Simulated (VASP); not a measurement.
# KNbO3 (P4mm) in VASP: G0W0 quasiparticle levels with PBEsol

Aim: the G0W0 quasiparticle levels of KNbO3 with PBEsol.

Everything below comes from runs of VASP 6.6.1. Logs are shortened: lines on timing, memory, paths and dates and some standing lists are left out, and cuts for length are marked.

### Step 1. The cell of the first run

The structure is tetragonal, space group P4mm (No. 99). Conventional cell: a = 3.975 Å, b = 3.975 Å, c = 4.107 Å, α = 90.00°, β = 90.00°, γ = 90.00°. Within 3.7 Å of K (site symmetry 4mm) lie 12 O at 2.78 to 2.94 Å and 8 Nb at 3.44 to 3.52 Å. Nb (site symmetry 4mm) has 6 O at 1.85 to 2.26 Å within 2.4 Å. Within 2.4 Å of O (site symmetry 4mm) lie 2 Nb at 1.85 to 2.26 Å. Within 2.6 Å of O (site symmetry 2mm) lie 2 Nb at 2.00 Å.

### Step 2. G0W0 quasiparticle levels, PBEsol

Contents of POSCAR:

```
KNbO3
1.0
    3.9752400309      0.0000000000      0.0000000000
    0.0000000000      3.9752400309      0.0000000000
    0.0000000000      0.0000000000      4.1072937786
K Nb O
1 1 3
Direct
    0.0000000000      0.0000000000      0.0144838248
    0.5000000000      0.5000000000      0.4972312424
    0.5000000000      0.5000000000      0.0479570781
    0.5000000000      0.0000000000      0.5411639273
    0.0000000000      0.5000000000      0.5411639273
```

Contents of INCAR.step1:

```
SYSTEM = KNbO3
PREC = Accurate ; ENCUT = 500
EDIFF = 1E-8 ; ISMEAR = 0
SIGMA = 0.01 ; LREAL = .FALSE.
LASPH = .TRUE. ; NELM = 60
ALGO = Normal ; LWAVE = .TRUE.
LCHARG = .FALSE. ; GGA = PS
```

Contents of INCAR.step2:

```
SYSTEM = KNbO3
PREC = Accurate ; ENCUT = 500
EDIFF = 1E-8 ; ISMEAR = 0
SIGMA = 0.01 ; LREAL = .FALSE.
LASPH = .TRUE. ; NELM = 1
ALGO = Exact ; LWAVE = .TRUE.
LCHARG = .FALSE. ; GGA = PS
NBANDS = 57 ; LOPTICS = .TRUE.
ISTART = 1
```

Contents of INCAR.step3:

```
SYSTEM = KNbO3
PREC = Accurate ; ENCUT = 500
EDIFF = 1E-8 ; ISMEAR = 0
SIGMA = 0.01 ; LREAL = .FALSE.
LASPH = .TRUE. ; ALGO = EVGW0
LWAVE = .FALSE. ; LCHARG = .FALSE.
GGA = PS ; NELMGW = 1
NBANDS = 57 ; ENCUTGW = 60
NOMEGA = 48 ; PRECFOCK = Fast
ISTART = 1 ; NBANDSGW = 28
```

Contents of KPOINTS:

```
Automatic mesh
0
G
  2 2 2
  0 0 0
```

Potentials or basis: VASP PAW PBE potentials, release 64 (K_sv_GW, Nb_sv_GW, O_GW).

Run with:

```sh
$ cat potpaw_PBE.64/K_sv_GW/POTCAR potpaw_PBE.64/Nb_sv_GW/POTCAR potpaw_PBE.64/O_GW/POTCAR > POTCAR
$ cp INCAR.step1 INCAR
$ mpirun -np 1 vasp_std > vasp.out
$ cp INCAR.step2 INCAR
$ mpirun -np 1 vasp_std > vasp.out
$ cp INCAR.step3 INCAR
$ mpirun -np 1 vasp_std > vasp.out
```

OUTCAR:

```text
SYSTEM = KNbO3
   PREC = Accurate
   ENCUT = 500
   EDIFF = 1E-8
   ISMEAR = 0
   LREAL = .FALSE.
   LASPH = .TRUE.
   GGA = PS
   NELMGW = 1
   ENCUTGW = 60
   PRECFOCK = Fast
   ISTART = 1

 ion  position               nearest neighbor table
   1  0.000  0.000  0.014-
   2  0.500  0.500  0.497-   3 1.85   4 2.00   5 2.00   4 2.00   5 2.00   3 2.26
   3  0.500  0.500  0.048-   2 1.85   2 2.26
   4  0.500  0.000  0.541-   2 2.00   2 2.00
   5  0.000  0.500  0.541-   2 2.00   2 2.00

  LATTYP: Found a simple tetragonal cell.
 ALAT       =     3.9752400309
 C/A-ratio  =     1.0332190627

  Lattice vectors:

 A1 = (   3.9752400309,   0.0000000000,   0.0000000000)
 A2 = (   0.0000000000,   3.9752400309,   0.0000000000)
 A3 = (   0.0000000000,   0.0000000000,   4.1072937786)

Analysis of symmetry for initial positions (statically):
=====================================================================
 Subroutine PRICEL returns:
 Original cell was already a primitive cell.

 Routine SETGRP: Setting up the symmetry group for a
 simple tetragonal supercell.

 Subroutine GETGRP returns: Found  8 space group operations
 (whereof  8 operations were pure point group operations)
 out of a pool of 16 trial point group operations.

The static configuration has the point symmetry C_4v.

Analysis of symmetry for dynamics (positions and initial velocities):
=====================================================================
 Subroutine PRICEL returns:
 Original cell was already a primitive cell.

 Routine SETGRP: Setting up the symmetry group for a
 simple tetragonal supercell.

 Subroutine GETGRP returns: Found  8 space group operations
 (whereof  8 operations were pure point group operations)
 out of a pool of 16 trial point group operations.

The dynamic configuration has the point symmetry C_4v.

 Subroutine INISYM returns: Found  8 space group operations
 (whereof  8 operations are pure point group operations),
 and found     1 'primitive' translations

----------------------------------------------------------------------------------------

                                     Primitive cell

  volume of cell :      64.9056

  direct lattice vectors                    reciprocal lattice vectors
     3.975240031  0.000000000  0.000000000     0.251557137  0.000000000  0.000000000
     0.000000000  3.975240031  0.000000000     0.000000000  0.251557137  0.000000000
     0.000000000  0.000000000  4.107293779     0.000000000  0.000000000  0.243469314

  length of vectors
     3.975240031  3.975240031  4.107293779     0.251557137  0.251557137  0.243469314

  position of ions in fractional coordinates (direct lattice)
     0.000000000  0.000000000  0.014483825
     0.500000000  0.500000000  0.497231242
     0.500000000  0.500000000  0.047957078
     0.500000000  0.000000000  0.541163927
     0.000000000  0.500000000  0.541163927

  ion indices of the primitive-cell ions
   primitive index   ion index
                 1           1
                 2           2
                 3           3
                 4           4
                 5           5

----------------------------------------------------------------------------------------

 KPOINTS: Automatic mesh

Automatic generation of k-mesh.
 Grid dimensions read from file:
 generate k-points for:    2    2    2

 Generating k-lattice:

  Cartesian coordinates                     Fractional coordinates (reciprocal lattice)
     0.125778568  0.000000000  0.000000000     0.500000000  0.000000000  0.000000000
     0.000000000  0.125778568  0.000000000     0.000000000  0.500000000  0.000000000
     0.000000000  0.000000000  0.121734657     0.000000000  0.000000000  0.500000000

  Length of vectors
     0.125778568  0.125778568  0.121734657

  Shift w.r.t. Gamma in fractional coordinates (k-lattice)
     0.000000000  0.000000000  0.000000000

 Subroutine IBZKPT returns following result:
 ===========================================

 Found      6 irreducible k-points:

 Following reciprocal coordinates:
            Coordinates               Weight
  0.000000  0.000000  0.000000      1.000000
  0.500000  0.000000  0.000000      2.000000
  0.500000  0.500000  0.000000      1.000000
  0.000000  0.000000  0.500000      1.000000
  0.500000  0.000000  0.500000      2.000000
  0.500000  0.500000  0.500000      1.000000
   k-points           NKPTS =      6   k-points in BZ     NKDIM =      8   number of bands    NBANDS=     57
   number of dos      NEDOS =    301   number of ions     NIONS =      5
   total plane-waves  NPLWV =  27000
   dimension x,y,z NGX =    30 NGY =   30 NGZ =   30
   dimension x,y,z NGXF=    60 NGYF=   60 NGZF=   60
   ions per type =               1   1   3
   NGX,Y,Z   is equivalent  to a cutoff of  12.55, 12.55, 12.14 a.u.
   NGXF,Y,Z  is equivalent  to a cutoff of  25.09, 25.09, 24.29 a.u.
 SYSTEM =  KNbO3
   PREC   = accura    normal or accurate (medium, high low for compatibility)
   ISTART =      1    job   : 0-new  1-cont  2-samecut
   ICHARG =      0    charge: 1-file 2-atom 10-const
   ISPIN  =      1    spin polarized calculation?
   LNONCOLLINEAR =      F non collinear calculations
   LSORBIT =      F    spin-orbit coupling
   LASPH  =      T    aspherical Exc in radial PAW
   ENCUT  =  500.0 eV  36.75 Ry    6.06 a.u.   7.25  7.25  7.49*2*pi/ulx,y,z
   NELM   =     60;   NELMIN=  2; NELMDL=  0     # of ELM steps
   EDIFF  = 0.1E-07   stopping-criterion for ELM
   LREAL  =      F    real-space projection
   EDIFFG = 0.1E-06   stopping-criterion for IOM
   NSW    =      0    number of steps for IOM
   IBRION =     -1    ionic relax: 0-MD 1-quasi-New 2-CG
   NFREE  =      0    steps in history (QN), initial steepest desc. (CG)
   ISIF   =      0    stress and relaxation
   ISYM   =      3    0-nonsym 1-usesym 2-fastsym
   POTIM  = 0.5000    time-step for ionic-motion
   TEBEG  =    0.0;   TEEND  =   0.0 temperature during run
   PSTRESS=    0.0 pullay stress
   NELECT =      40.0000    total number of electrons
   NUPDOWN=      -1.0000    fix difference up-down
   EMIN   =  10.00;   EMAX   =-10.00  energy-range for DOS
   EFERMI =   0.00;   METHOD = LEGACY
   ISMEAR =     0;   SIGMA  =   0.01  broadening in eV -4-tet -1-fermi 0-gaus
   EFERMI_NEDOS =   21; number of points for ismear=-14 and -15
   IALGO  =     38    algorithm
   IMIX   =      4    mixing-type and parameters
     AMIX     =   0.40;   BMIX     =  1.00
     AMIX_MAG =   1.60;   BMIX_MAG =  1.00
  volume/ion in A,a.u.               =      12.98        87.60
  Fermi-wavevector in a.u.,A,eV,Ry     =   1.393159  2.632689 26.407437  1.940892
  Thomas-Fermi vector in A             =   2.516832
   LORBIT       =      0    0 simple, 1 ext, 2 COOP (PROOUT), +10 PAW based schemes
   GGA     = PS    functional components
   LHFCALC =     T    Hartree Fock is set to
   PRECFOCK=fast      Normal, Fast or Accurate (Low or Medium for compatibility)
   ENCUT4O =  -1.0   cutoff for four orbital integrals eV
   NKREDX  =     1    reduce k-point grid by
   NKREDY  =     1    reduce k-point grid by
   NKREDZ  =     1    reduce k-point grid by
   AEXX    =    1.0000 exact exchange contribution
   HFSCREEN=    0.0000 screening length (either q_TF or 0.3 A-1)
   HFSCREENC=   0.0000 screening length for correlation (either q_TF or 0.3 A-1)
   ENCUTFOCK=  -1.0 apply spherical cutoff to Coloumb kernel
   IVDW    =     0    specifies the selected vdW correction
   LEPSILON=     F    determine dielectric tensor
   LRPA    =     F    only Hartree local field effects (RPA)
   LRPAFORCE           =     F    calculate RPA forces
   ENCUTGW             =  60.0    cutoff for response function in eV
   ENCUTGWSOFT         =  48.0    soft cutoff for Coulomb kernel in GW response function in eV
   ENCUTLF             =  -1.0    cutoff for local field effects
   NELMGW              =     1    number of iterations in solving QP/BSE equation
   NELMHF              =     1    number of iterations in the inner HF iteration
   NKREDLFX            =     1    NKREDLFY  =   1   NKREDLFZ  =   1
 non-spin polarized calculation
 Gauss-broadening in eV      SIGMA  =   0.01
  energy-cutoff  :      500.00
  volume of cell :       64.91
 maximum number of plane-waves:      1668
 NGX is ok and might be reduce to    30
  NGX = 16; NGY = 16; NGZ = 16
   NGX = 15   NGY = 15   NGZ = 15
 maximum number of plane-waves:        81
 NGX is ok and might be reduce to    12

 QP shifts <psi_nk| G(iteration)W_0 |psi_nk>: iteration 1
 for sc-GW calculations column KS-energies equals QP-energies in previous step
 and V_xc(KS)=  KS-energies - (<T + V_ion + V_H > + <T+V_H+V_ion>^1  + <V_x>^1)

 k-point   1 :       0.0000    0.0000    0.0000
  band No.  KS-energies  QP-energies   sigma(KS)   V_xc(KS)     V^pw_x(r,r')   Z            occupation Imag(sigma)

      1     -50.5906     -53.0461     -25.7631     -21.9498     -36.7014       0.6439       2.0000       1.7582
      2     -26.8026     -28.0447     -22.5887     -20.8801     -30.3200       0.7270       2.0000       1.3807
      3     -26.7172     -27.9265     -22.5183     -20.8544     -30.1387       0.7268       2.0000       1.2905
      4     -26.7172     -27.9265     -22.5183     -20.8544     -30.1387       0.7268       2.0000       1.2905
      5     -22.9199     -25.2386     -21.7721     -18.3117     -30.6869       0.6701       2.0000       1.1949
      6     -12.8169     -14.5753     -21.7159     -19.0709     -30.6868       0.6648       2.0000       1.5423
[... 20 lines left out ...]
     27      12.0225      13.5460      -8.3614     -10.2178      -4.5511       0.8207       0.0000      -0.2654
     28      12.2361      13.7771      -8.4255     -10.3043      -4.6149       0.8202       0.0000      -0.2671

 k-point   2 :       0.5000    0.0000    0.0000
  band No.  KS-energies  QP-energies   sigma(KS)   V_xc(KS)     V^pw_x(r,r')   Z            occupation Imag(sigma)

      1     -50.5882     -53.0481     -25.7480     -21.9519     -36.7011       0.6480       2.0000       1.7568
      2     -26.8615     -28.0691     -22.4440     -20.7483     -30.1883       0.7122       2.0000       1.3053
      3     -26.7971     -28.0419     -22.5902     -20.8860     -30.3100       0.7304       2.0000       1.3686
      4     -26.7125     -27.9187     -22.5122     -20.8601     -30.1129       0.7301       2.0000       1.2702
      5     -22.8909     -25.2140     -21.8130     -18.3552     -30.7161       0.6718       2.0000       1.1790
      6     -12.7613     -14.5269     -21.7049     -19.0638     -30.5888       0.6685       2.0000       1.5264
[... 20 lines left out ...]
     27      13.6574      15.6049     -10.1748     -12.5871      -6.3792       0.8073       0.0000      -0.3094
     28      14.1581      15.8340     -10.7853     -12.8664      -6.7366       0.8053       0.0000      -0.3641

 k-point   3 :       0.5000    0.5000    0.0000
  band No.  KS-energies  QP-energies   sigma(KS)   V_xc(KS)     V^pw_x(r,r')   Z            occupation Imag(sigma)

      1     -50.5859     -53.0503     -25.7340     -21.9539     -36.7000       0.6520       2.0000       1.7535
      2     -26.8535     -28.0543     -22.4412     -20.7616     -30.1772       0.7149       2.0000       1.2929
      3     -26.8535     -28.0543     -22.4412     -20.7616     -30.1772       0.7149       2.0000       1.2929
      4     -26.7920     -28.0345     -22.5896     -20.8916     -30.2994       0.7317       2.0000       1.3576
      5     -22.8784     -25.2078     -21.8274     -18.3648     -30.7297       0.6727       2.0000       1.1766
      6     -12.4009     -14.1938     -22.1901     -19.5485     -30.9486       0.6787       2.0000       1.4985
[... 60 lines left out ...]
      3     -26.8553     -28.0601     -22.4482     -20.7596     -30.1867       0.7135       2.0000       1.2969
      4     -26.7090     -27.9136     -22.5111     -20.8638     -30.1041       0.7313       2.0000       1.2587
      5     -22.8834     -25.2117     -21.8210     -18.3590     -30.7248       0.6725       2.0000       1.1773
      6     -12.5396     -14.2543     -22.0639     -19.4769     -31.0296       0.6628       2.0000       1.4953
[... 20 lines left out ...]
     27      14.3998      16.5668     -10.7035     -13.3914      -6.7769       0.8062       0.0000      -0.3493
     28      15.5845      17.1255     -10.4899     -12.4106      -6.2088       0.8023       0.0000      -0.4349

 k-point   6 :       0.5000    0.5000    0.5000
  band No.  KS-energies  QP-energies   sigma(KS)   V_xc(KS)     V^pw_x(r,r')   Z            occupation Imag(sigma)

      1     -50.5842     -53.0451     -25.7217     -21.9549     -36.7001       0.6533       2.0000       1.7502
      2     -26.8867     -28.0870     -22.4786     -20.8181     -30.3209       0.7229       2.0000       1.3785
      3     -26.8493     -28.0504     -22.4420     -20.7670     -30.1737       0.7171       2.0000       1.2855
      4     -26.8493     -28.0504     -22.4420     -20.7670     -30.1737       0.7171       2.0000       1.2855
      5     -22.8668     -25.2021     -21.8403     -18.3806     -30.7424       0.6750       2.0000       1.1778
      6     -11.5305     -13.4353     -22.8779     -20.1413     -31.1765       0.6961       2.0000       1.3409
[... 20 lines left out ...]
     27      14.7434      15.9686      -8.2007      -9.6958      -3.9978       0.8194       0.0000      -0.3204
     28      14.9313      17.5161     -17.7498     -21.0673     -13.0845       0.7791       0.0000      -0.7034
```

It took 4.4 min on 1 thread of AMD EPYC 7R13, shared host; peak memory 0.56 GiB.

Results:

```
Band gap on the k mesh, mean-field level : 1.38 eV, indirect (least direct gap 2.28 eV)
Quasiparticle gap                        : 3.09 eV
Least direct quasiparticle gap           : 4.08 eV
```

Mean-field levels at points of the mesh, in eV from the valence-band top:
```csv
k point,band 17,band 18,band 19,band 20,band 21,band 22,band 23,band 24
"(0.00, 0.00, 0.00)",-1.27,-1.17,-0.90,-0.90,1.38,2.22,2.22,5.47
"(0.50, 0.00, 0.00)",-2.15,-1.70,-1.65,-1.26,2.31,4.05,4.23,5.41
"(0.50, 0.50, 0.00)",-1.64,-1.57,-1.57,-0.03,4.25,4.25,5.12,5.89
"(0.00, 0.00, 0.50)",-2.09,-1.67,-0.87,-0.87,1.48,4.09,4.09,5.45
"(0.50, 0.00, 0.50)",-1.53,-1.53,-1.50,-0.29,4.09,4.12,4.99,6.70
"(0.50, 0.50, 0.50)",-3.96,-0.26,-0.26,0.00,5.10,5.10,5.18,8.42
```

Caveat: the k points lie up to 0.79 Å⁻¹ apart; screening cutoff and mesh are small and nothing is extrapolated, so the quasiparticle values aren't converged.

A closer look at the VASP input:

There is a warning in the output of the VASP run above:

```
Automatic setting of frequency mesh for GW failed. Frequency mesh
properly not suitable for determining QP energies. Consider
increasing number of kpoints.
```

The frequency grid, with NOMEGA = 48 and OMEGAMAX left to VASP, is too coarse for a Kohn–Sham gap of 1.38 eV. The warning speaks of k-points, but it appears when OMEGAMAX/NOMEGA is more than about half the Kohn–Sham gap, and a denser frequency grid ends it on the same k mesh.

So the calculation was run again with these lines in the INCAR, and nothing else changed:

```
NOMEGA = 96
OMEGAMAX = 30
```

The warning no longer appears. A third run, with NOMEGA = 192, tests whether that is enough.

|  | first run | second run | third run |
| --- | --- | --- | --- |
| quasiparticle gap (eV) | 3.09 | 2.84 | 2.84 |
| least direct quasiparticle gap (eV) | 4.08 | 3.82 | 3.82 |

The coarse grid made the gap 0.25 eV too wide. Refining further doesn't move it, so about 2.84 eV is the value to keep from these settings. The k mesh, the bands and the response cutoff are unchanged, so this says nothing about their convergence.

All runs used VASP 6.6.1, the later ones in a build with local bug fixes that don't change this comparison. The second took 80 s on one core of an Intel Xeon 6975P-C, on a shared host.
